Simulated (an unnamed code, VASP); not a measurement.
# SiTe2: VASP beside the unnamed code, part 2 of 3

Wanted: the spread between two codes on one cell, functional and k mesh. The cell is taken from a series of runs on this material, whose earlier steps may have relaxed, scaled, displaced or heated it; both programs get it as it stands.

VASP 6.6.1 and the unnamed code.

So far: The starting structure; the unnamed code: zone-centre phonons, PBEsol.

### Step 3. VASP: zone-centre phonons, PBEsol

Level of this step: PBEsol; plane waves and PAW (Si, Te) (VASP).

The same cell, functional, mesh and smearing now go to VASP, with its own data sets.

Lines of VASP's logs that name or quote its potential files are left out.

Input file INCAR:

```
SYSTEM = SiTe2
PREC = Accurate
ENCUT = 500
EDIFF = 1E-08
NELM = 120
ISMEAR = 1
SIGMA = 0.2
LREAL = .FALSE.
ALGO = Normal
GGA = PS
NBANDS = 14
LORBIT = 11
LWAVE = .FALSE.
LCHARG = .FALSE.
ISIF = 2
LDIPOL = .TRUE.
IDIPOL = 3
DIPOL = 0.5 0.5 0.329
LVHAR = .TRUE.
IBRION = 8
LASPH = .TRUE.
GGA_COMPAT = .FALSE.
NELMDL = -8
KPAR = 2
```

Input file POSCAR:

```
SiTe2
1.0
    3.7022098315      0.0000000000      0.0000000000
   -1.8511049158      3.2385937012      0.0000000000
    0.0000000000      0.0000000000     30.4240000000
Si Te
1 2
Direct
    0.0000000000      0.0000000000      0.3286878780
    0.3324914635      0.6649829271      0.3819575675
    0.6675085365      0.3350170729      0.2754181885
```

Input file KPOINTS:

```
Automatic mesh
0
Gamma
15 15 1
0 0 0
```

Potentials, in the order of the species: Si and Te (PBE family, release 64).

Launch:

```console
mpirun -np 2 vasp_std
```

The program printed:

```text
[banner, memory and clock lines left out]
running    2 mpi-ranks, on    1 nodes
 distrk:  each k-point on    1 cores,    2 groups
 distr:  one band on    1 cores,    1 groups

 POSCAR found type information on POSCAR SiTe
 POSCAR found :  2 types and       3 ions
|                                                                             |
|               ----> ADVICE to this user running VASP <----                  |
|                                                                             |
|     You enforced a specific xc type in the INCAR file but a different       |
|     [... a line on the potential file left out ...]
|     I HOPE YOU KNOW WHAT YOU ARE DOING!                                     |
|                                                                             |

 LDA part: xc-table for (Slater+PW92), standard interpolation
 POSCAR, INCAR and KPOINTS ok, starting setup
 FFT: planning ... GRIDC
 FFT: planning ... GRID_SOFT
 FFT: planning ... GRID
 WAVECAR not read
 entering main loop
       N       E                     dE             d eps       ncg     rms          rms(c)
DAV:   1     0.105682407448E+03    0.10568E+03   -0.42565E+03  1792   0.732E+02
DAV:   2    -0.220498988550E+01   -0.10789E+03   -0.99943E+02  2990   0.123E+02
DAV:   3    -0.124681695574E+02   -0.10263E+02   -0.10113E+02  2430   0.485E+01
DAV:   4    -0.127787516652E+02   -0.31058E+00   -0.30934E+00  2430   0.105E+01
DAV:   5    -0.127905075397E+02   -0.11756E-01   -0.11754E-01  2942   0.216E+00
DAV:   6    -0.127906513267E+02   -0.14379E-03   -0.14379E-03  2646   0.193E-01
DAV:   7    -0.127906560292E+02   -0.47024E-05   -0.47023E-05  2956   0.336E-02
DAV:   8    -0.127906561299E+02   -0.10078E-06   -0.10056E-06  2708   0.374E-03    0.978E+00
DAV:   9    -0.126914042466E+02    0.99252E-01   -0.86956E-02  2350   0.198E+00    0.533E+00
DAV:  10    -0.126598225330E+02    0.31582E-01   -0.69753E-02  2410   0.151E+00    0.509E-01
DAV:  11    -0.126593168072E+02    0.50573E-03   -0.79724E-03  2368   0.561E-01    0.314E-01
DAV:  12    -0.126591898155E+02    0.12699E-03   -0.84313E-04  2832   0.171E-01    0.162E-01
DAV:  13    -0.126588662429E+02    0.32357E-03   -0.60328E-04  2350   0.134E-01    0.137E-01
DAV:  14    -0.126589936466E+02   -0.12740E-03   -0.69521E-05  2242   0.543E-02    0.321E-02
[...]
DAV:  22    -0.126593929140E+02   -0.42617E-05   -0.13601E-07  2272   0.108E-03    0.549E-04
DAV:  23    -0.126593951401E+02   -0.22261E-05   -0.30430E-08  2324   0.567E-04    0.333E-04
DAV:  24    -0.126593965381E+02   -0.13980E-05   -0.20238E-08  2092   0.398E-04    0.402E-04
DAV:  25    -0.126593968749E+02   -0.33685E-06   -0.45533E-10  1928   0.149E-04    0.147E-04
DAV:  26    -0.126593971609E+02   -0.28592E-06   -0.17887E-09  1654   0.156E-04    0.103E-04
DAV:  27    -0.126593971955E+02   -0.34609E-07    0.46367E-10  1880   0.607E-05    0.710E-05
DAV:  28    -0.126593972167E+02   -0.21195E-07    0.64219E-10  1568   0.383E-05    0.324E-05
DAV:  29    -0.126593972207E+02   -0.40026E-08    0.71107E-10  1850   0.198E-05
   1 F= -.12659397E+02 E0= -.12659292E+02  d E =-.314402E-03
 Linear response reoptimize wavefunctions to high precision
DAV:   1    -0.126593972219E+02   -0.12628E-08    0.72475E-10  1520   0.111E-05
DAV:   2    -0.126593972219E+02   -0.54570E-11    0.73633E-10  1898   0.548E-06
 Linear response DOF=           6
 Linear response progress:
  Degree of freedom:   1/  6
       N       E                     dE             d eps       ncg     rms          rms(c)
RMM:   1    -0.188622304643E-01   -0.18862E-01    0.11996E-02  4361   0.839E-01
RMM:   2    -0.164582051948E-01    0.24040E-02   -0.13914E-03  2879   0.211E-01    0.977E-02
RMM:   3    -0.164911569274E-01   -0.32952E-04   -0.73064E-05  2902   0.523E-02    0.550E-02
RMM:   4    -0.165675241396E-01   -0.76367E-04   -0.31578E-05  2903   0.291E-02    0.540E-03
RMM:   5    -0.165570089885E-01    0.10515E-04   -0.14748E-06  3066   0.751E-03    0.229E-03
RMM:   6    -0.165487978946E-01    0.82111E-05   -0.18527E-07  3136   0.226E-03    0.888E-04
RMM:   7    -0.165494582279E-01   -0.66033E-06   -0.14059E-08  3076   0.780E-04    0.264E-04
RMM:   8    -0.165500731917E-01   -0.61496E-06   -0.23405E-09  3214   0.218E-04    0.598E-05
RMM:   9    -0.165501399083E-01   -0.66717E-07   -0.99186E-10  3038   0.112E-04    0.405E-05
RMM:  10    -0.165501498786E-01   -0.99704E-08    0.41419E-10  3345   0.327E-05    0.520E-06
 first order change of Fermi-energy  -0.98139E-05
 force on displaced ion       1 direction 1 :  -4.211   0.000   0.000
 Linear response progress:
  Degree of freedom:   2/  6
       N       E                     dE             d eps       ncg     rms          rms(c)
RMM:   1    -0.190293997162E-01   -0.19029E-01    0.11976E-02  4425   0.843E-01
RMM:   2    -0.165251831260E-01    0.25042E-02   -0.14210E-03  2892   0.213E-01    0.986E-02
RMM:   3    -0.165591524943E-01   -0.33969E-04   -0.73592E-05  2932   0.525E-02    0.555E-02
RMM:   4    -0.166348895446E-01   -0.75737E-04   -0.31340E-05  3044   0.287E-02    0.709E-03
RMM:   5    -0.166298797036E-01    0.50098E-05   -0.22990E-06  3109   0.777E-03    0.321E-03
RMM:   6    -0.166183134810E-01    0.11566E-04   -0.48590E-07  3076   0.342E-03    0.104E-03
RMM:   7    -0.166162471096E-01    0.20664E-05   -0.39877E-08  3229   0.110E-03    0.444E-04
[...]
RMM:   7    -0.283571091248E-01   -0.45119E-04   -0.35686E-06  3271   0.875E-03    0.316E-03
RMM:   8    -0.283585778893E-01   -0.14688E-05   -0.12481E-07  3272   0.180E-03    0.134E-03
RMM:   9    -0.283766539146E-01   -0.18076E-04   -0.13580E-06  3268   0.398E-03    0.472E-04
RMM:  10    -0.283803026867E-01   -0.36488E-05   -0.90891E-08  3316   0.974E-04    0.339E-04
RMM:  11    -0.283840204730E-01   -0.37178E-05   -0.25413E-07  3286   0.130E-03    0.272E-04
RMM:  12    -0.283847660178E-01   -0.74554E-06   -0.79278E-08  3489   0.646E-04    0.869E-05
RMM:  13    -0.283846700938E-01    0.95924E-07   -0.64358E-08  3447   0.505E-04    0.960E-05
RMM:  14    -0.283843178534E-01    0.35224E-06    0.98310E-08  3559   0.305E-04    0.458E-05
RMM:  15    -0.283837453893E-01    0.57246E-06    0.26699E-07  3489   0.227E-04    0.185E-05
RMM:  16    -0.283832840601E-01    0.46133E-06    0.12095E-07  3522   0.914E-05    0.148E-05
RMM:  17    -0.283830910063E-01    0.19305E-06    0.44796E-08  3473   0.353E-05    0.411E-06
RMM:  18    -0.283829823888E-01    0.10862E-06    0.51348E-09  3328   0.224E-05    0.341E-06
RMM:  19    -0.283829769693E-01    0.54194E-08    0.79790E-09  3016   0.877E-06    0.153E-06
 first order change of Fermi-energy   0.26137E-01
 force on displaced ion       1 direction 3 :   0.000  -0.164  -4.857
 Linear response progress:
  Degree of freedom:   4/  6
       N       E                     dE             d eps       ncg     rms          rms(c)
RMM:   1    -0.406572842092E-01   -0.40657E-01    0.32032E-02  7625   0.104E+00
RMM:   2    -0.401455194940E-01    0.51176E-03   -0.20465E-03  5175   0.279E-01    0.704E-02
RMM:   3    -0.402059707009E-01   -0.60451E-04   -0.12674E-04  5132   0.674E-02    0.506E-02
RMM:   4    -0.402761062101E-01   -0.70136E-04   -0.20233E-05  5293   0.270E-02    0.142E-02
RMM:   5    -0.403015544142E-01   -0.25448E-04   -0.15484E-06  5483   0.869E-03    0.343E-03
RMM:   6    -0.402969640722E-01    0.45903E-05   -0.14373E-07  5600   0.257E-03    0.568E-04
RMM:   7    -0.402959307180E-01    0.10334E-05   -0.23382E-08  5816   0.750E-04    0.275E-04
RMM:   8    -0.402960345905E-01   -0.10387E-06   -0.24510E-08  5710   0.282E-04    0.113E-04
RMM:   9    -0.402963915972E-01   -0.35701E-06    0.23694E-08  5786   0.157E-04    0.242E-05
RMM:  10    -0.402963638724E-01    0.27725E-07    0.48767E-08  5919   0.574E-05    0.101E-05
RMM:  11    -0.402963619839E-01    0.18884E-08   -0.28616E-09  5768   0.237E-05    0.594E-06
 first order change of Fermi-energy  -0.12365E-03
 force on displaced ion       2 direction 1 :  -2.694   0.009  -0.003
 Linear response progress:
  Degree of freedom:   5/  6
       N       E                     dE             d eps       ncg     rms          rms(c)
RMM:   1    -0.409521758737E-01   -0.40952E-01    0.32287E-02  4341   0.104E+00
RMM:   2    -0.403856737700E-01    0.56650E-03   -0.20329E-03  2918   0.279E-01    0.710E-02
RMM:   3    -0.404493608416E-01   -0.63687E-04   -0.12688E-04  2899   0.679E-02    0.510E-02
RMM:   4    -0.405207261865E-01   -0.71365E-04   -0.20967E-05  3025   0.274E-02    0.144E-02
RMM:   5    -0.405469549108E-01   -0.26229E-04   -0.24480E-06  3139   0.919E-03    0.373E-03
RMM:   6    -0.405442320376E-01    0.27229E-05   -0.50167E-07  3133   0.308E-03    0.215E-03
RMM:   7    -0.405412100786E-01    0.30220E-05   -0.76961E-08  3137   0.136E-03    0.384E-04
RMM:   8    -0.405409686918E-01    0.24139E-06   -0.84580E-09  3303   0.407E-04    0.161E-04
RMM:   9    -0.405412207500E-01   -0.25206E-06   -0.52392E-09  3264   0.158E-04    0.346E-05
RMM:  10    -0.405412443341E-01   -0.23584E-07   -0.25642E-09  3302   0.583E-05    0.105E-05
RMM:  11    -0.405412337681E-01    0.10566E-07   -0.24668E-09  3279   0.328E-05    0.621E-06
RMM:  12    -0.405412607407E-01   -0.26973E-07   -0.51275E-09  3419   0.223E-05    0.328E-06
RMM:  13    -0.405412606084E-01    0.13230E-09   -0.81460E-09  3339   0.210E-05    0.203E-06
 first order change of Fermi-energy  -0.72809E-04
 force on displaced ion       2 direction 2 :   0.000  -2.698  -0.063
 Linear response progress:
  Degree of freedom:   6/  6
       N       E                     dE             d eps       ncg     rms          rms(c)
RMM:   1    -0.889644630531E-01   -0.88964E-01    0.11912E-01  5157   0.145E+00
RMM:   2    -0.783305424068E-01    0.10634E-01   -0.68050E-03  3217   0.520E-01    0.209E-01
RMM:   3    -0.755729055428E-01    0.27576E-02   -0.78146E-03  3601   0.280E-01    0.173E-01
RMM:   4    -0.735812116996E-01    0.19917E-02   -0.86875E-04  2989   0.117E-01    0.642E-02
RMM:   5    -0.735622526451E-01    0.18959E-04   -0.15676E-04  3131   0.518E-02    0.222E-02
RMM:   6    -0.736376512960E-01   -0.75399E-04   -0.68157E-06  3196   0.141E-02    0.159E-02
RMM:   7    -0.737623926136E-01   -0.12474E-03   -0.73789E-06  3319   0.115E-02    0.307E-03
RMM:   8    -0.737736448402E-01   -0.11252E-04   -0.52779E-07  3305   0.320E-03    0.189E-03
RMM:   9    -0.738371576539E-01   -0.63513E-04   -0.17683E-06  3208   0.460E-03    0.878E-04
RMM:  10    -0.738532237389E-01   -0.16066E-04   -0.28800E-07  3309   0.164E-03    0.647E-04
RMM:  11    -0.738730473861E-01   -0.19824E-04   -0.10723E-06  3277   0.262E-03    0.346E-04
RMM:  12    -0.738733719449E-01   -0.32456E-06   -0.86836E-08  3404   0.532E-04    0.296E-04
RMM:  13    -0.738753254842E-01   -0.19535E-05   -0.24578E-07  3480   0.102E-03    0.191E-04
RMM:  14    -0.738750119179E-01    0.31357E-06   -0.13347E-07  3469   0.574E-04    0.969E-05
RMM:  15    -0.738731568963E-01    0.18550E-05   -0.45077E-08  3519   0.537E-04    0.885E-05
RMM:  16    -0.738727709197E-01    0.38598E-06   -0.36832E-08  3495   0.125E-04    0.394E-05
RMM:  17    -0.738717074737E-01    0.10634E-05   -0.69278E-08  3490   0.117E-04    0.151E-05
RMM:  18    -0.738715335400E-01    0.17393E-06   -0.90979E-08  3477   0.444E-05    0.854E-06
RMM:  19    -0.738713826127E-01    0.15093E-06   -0.43873E-08  3386   0.269E-05    0.446E-06
RMM:  20    -0.738713507386E-01    0.31874E-07   -0.13640E-08  3328   0.167E-05    0.309E-06
RMM:  21    -0.738714120269E-01   -0.61288E-07    0.21303E-09  3196   0.123E-05    0.146E-06
RMM:  22    -0.738714504774E-01   -0.38451E-07   -0.68219E-09  2996   0.731E-06    0.123E-06
RMM:  23    -0.738715417107E-01   -0.91233E-07   -0.25135E-09  3103   0.778E-06    0.973E-07
RMM:  24    -0.738715460607E-01   -0.43501E-08   -0.35482E-09  2444   0.580E-06    0.713E-07
 first order change of Fermi-energy   0.98551E+00
 force on displaced ion       2 direction 3 :   0.000  -0.043 -10.335
 Linear response finished
```

### A fault in the set-up: the dipole correction in a response run

The input of VASP's phonon run in step 3 combines linear response (IBRION = 8) with the dipole correction (LDIPOL). VASP doesn't warn of that, but in this version the combination can spoil the modes that move atoms along the normal. The modes show it: a free slab can be moved in any direction at no cost, so three of them must be zero, yet only two lie within 10 cm⁻¹ of zero.

The rerun leaves the dipole correction out. Changes to INCAR:

```diff
-LDIPOL = .TRUE.
-IDIPOL = 3
-DIPOL = 0.5 0.5 0.329
-LVHAR = .TRUE.
-KPAR = 2
+KPAR = 8
```

KPAR shares the k points among the ranks. The runs of the test:

| run | LDIPOL |
| --- | --- |
| first run | on |
| rerun | off |
| finite displacements | on |

The modes in cm⁻¹, with imaginary ones negative and each column sorted, so that a row need not be the same vibration throughout:

| no. | first run | rerun | finite displacements |
| --- | --- | --- | --- |
| 1 | -90.5 | -0.2 | -0.1 |
| 2 | -0.1 | 0.0 | 0.0 |
| 3 | 0.0 | 0.0 | 0.0 |
| 4 | 83.7 | 83.7 | 83.7 |
| 5 | 84.5 | 84.5 | 84.4 |
| 6 | 149.0 | 149.0 | 149.0 |
| 7 | 209.8 | 209.8 | 209.8 |
| 8 | 212.7 | 212.7 | 212.7 |
| 9 | 277.8 | 306.9 | 307.1 |

Finite displacements (IBRION = 6) are an independent check, and do work with the dipole correction. Row by row, the rerun and that check differ by at most 0.2 cm⁻¹. The first run was on 2 MPI ranks of Intel Xeon 6975P-C (Granite Rapids), shared host. The new runs used another build of VASP 6.6.1, on 8 MPI ranks of AMD EPYC (Zen 4) in a virtual machine, shared host.

Row by row, the first run and the rerun differ most at no. 1 (-90.5 against -0.2 cm⁻¹) and no. 9 (277.8 against 306.9 cm⁻¹). These values supersede the first ones. Other numbers and conclusions above still rest on the first settings, and may be off too.

[end of part 2 of 3]

[Lines on the potential files, build, host, timing and source positions are cut from VASP's logs without a mark.]

[Logs are printed without paths, hosts, clocks, repeated set-up lines and the standing remarks that a program may print on its own settings, such as how far it seeks lower states.]

[Hosts, paths, dates, database ids (printed as entryN), source tags and the programs' standing remarks are cut or masked in the printed files.]

[VASP runs that did not converge can be left out without a line of their own.]
